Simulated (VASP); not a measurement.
Wanted: the native input for a VASP 6.6.1 run.

```yaml
Task: single point
Functional: PBE
Potentials_or_basis: VASP PAW PBE potentials, release 64 (Eu, Si)
Cutoff: 520 eV
k_mesh: 8 × 8 × 8
Occupations: gaussian, width 0.05 eV
Spin: collinear spin, ferromagnetic start
Starting_moments: "[7.69, 7.69, 7.69, 0.0] μB"
Dipole_correction: no
Further_INCAR_settings: ALGO = Normal; EDIFF = 1e-06; NBANDS = 40
```

The structure of Eu3Si lies in POSCAR:

```
Eu3Si
1.0
    4.8699483457      0.0000000000      0.0000000000
    0.0000000000      4.8699483457      0.0000000000
    0.0000000000      0.0000000000      4.8699483457
Eu Si
3 1
Direct
    0.0000000000      0.5000000000      0.5000000000
    0.5000000000      0.5000000000      0.0000000000
    0.5000000000      0.0000000000      0.5000000000
    0.0000000000      0.0000000000      0.0000000000
```

The input as run:

INCAR

```
SYSTEM = Eu3Si
  PREC = Accurate
  ENCUT = 520
  EDIFF = 1E-6
  ISMEAR = 0
  SIGMA = 0.05
  LREAL = .FALSE.
  LASPH = .TRUE.
  NELM = 150
  ALGO = Normal
  ISIF = 2
  LWAVE = .FALSE.
  LCHARG = .FALSE.
  ISPIN = 2
  MAGMOM = 7.69 7.69 7.69 0
  LORBIT = 11
  LMAXMIX = 6
  GGA = PE
  NBANDS = 40
```

KPOINTS

```
Automatic mesh
0
G
  8 8 8
  0 0 0
```

Potentials or basis: VASP PAW PBE potentials, release 64 (Eu, Si).

Run with:

```console
$ cat potpaw_PBE.64/Eu/POTCAR potpaw_PBE.64/Si/POTCAR > POTCAR
$ mpirun -np 1 vasp_std > vasp.out
```

It gave:

```yaml
Pressure: -0.9 GPa
Net_moment: 21.66 μB per cell
Site_moments: Eu +6.68; Si -0.11 μB
Valence_electrons_inside_the_program's_atomic_spheres: Eu 14.80; Si 1.56
```

Caveat: the highest band isn't always empty, so the run may have too few bands.

It took 7.5 min on 1 thread of AMD EPYC 9R14 (Zen 4), on a shared host, peak memory 0.38 GiB.

Follow-up:

The output of the VASP run above holds a warning:

```
Your highest band is occupied at some k-points! Unless you are
performing a calculation for an insulator or semiconductor, without
unoccupied bands, you have included TOO FEW BANDS!! Please increase
the parameter NBANDS in file INCAR to ensure that the highest band
is unoccupied at all k-points. It is always recommended to include
a few unoccupied bands to accelerate the convergence of
molecular-dynamics runs (even for insulators or semiconductors),
since the presence of unoccupied bands improves wavefunction
prediction and helps to suppress 'band-crossings'.
```

With 40 bands the highest one wasn't always empty. A run without an empty band can't tell whether further states should be occupied, and if they should, its results are off.

The run was repeated with this line in the INCAR, all else as before:

```
NBANDS = 56
```

The warning no longer appears.

|  | first run | second run |
| --- | --- | --- |
| size of the cell's net moment (μB) | 21.66 | 21.66 |

Here the values hardly move, which could only be known by checking.

Both runs used VASP 6.6.1, the later one in a build with local bug fixes. The second took 9.6 min on one core of an Intel Xeon Platinum 8375C, on a shared host.
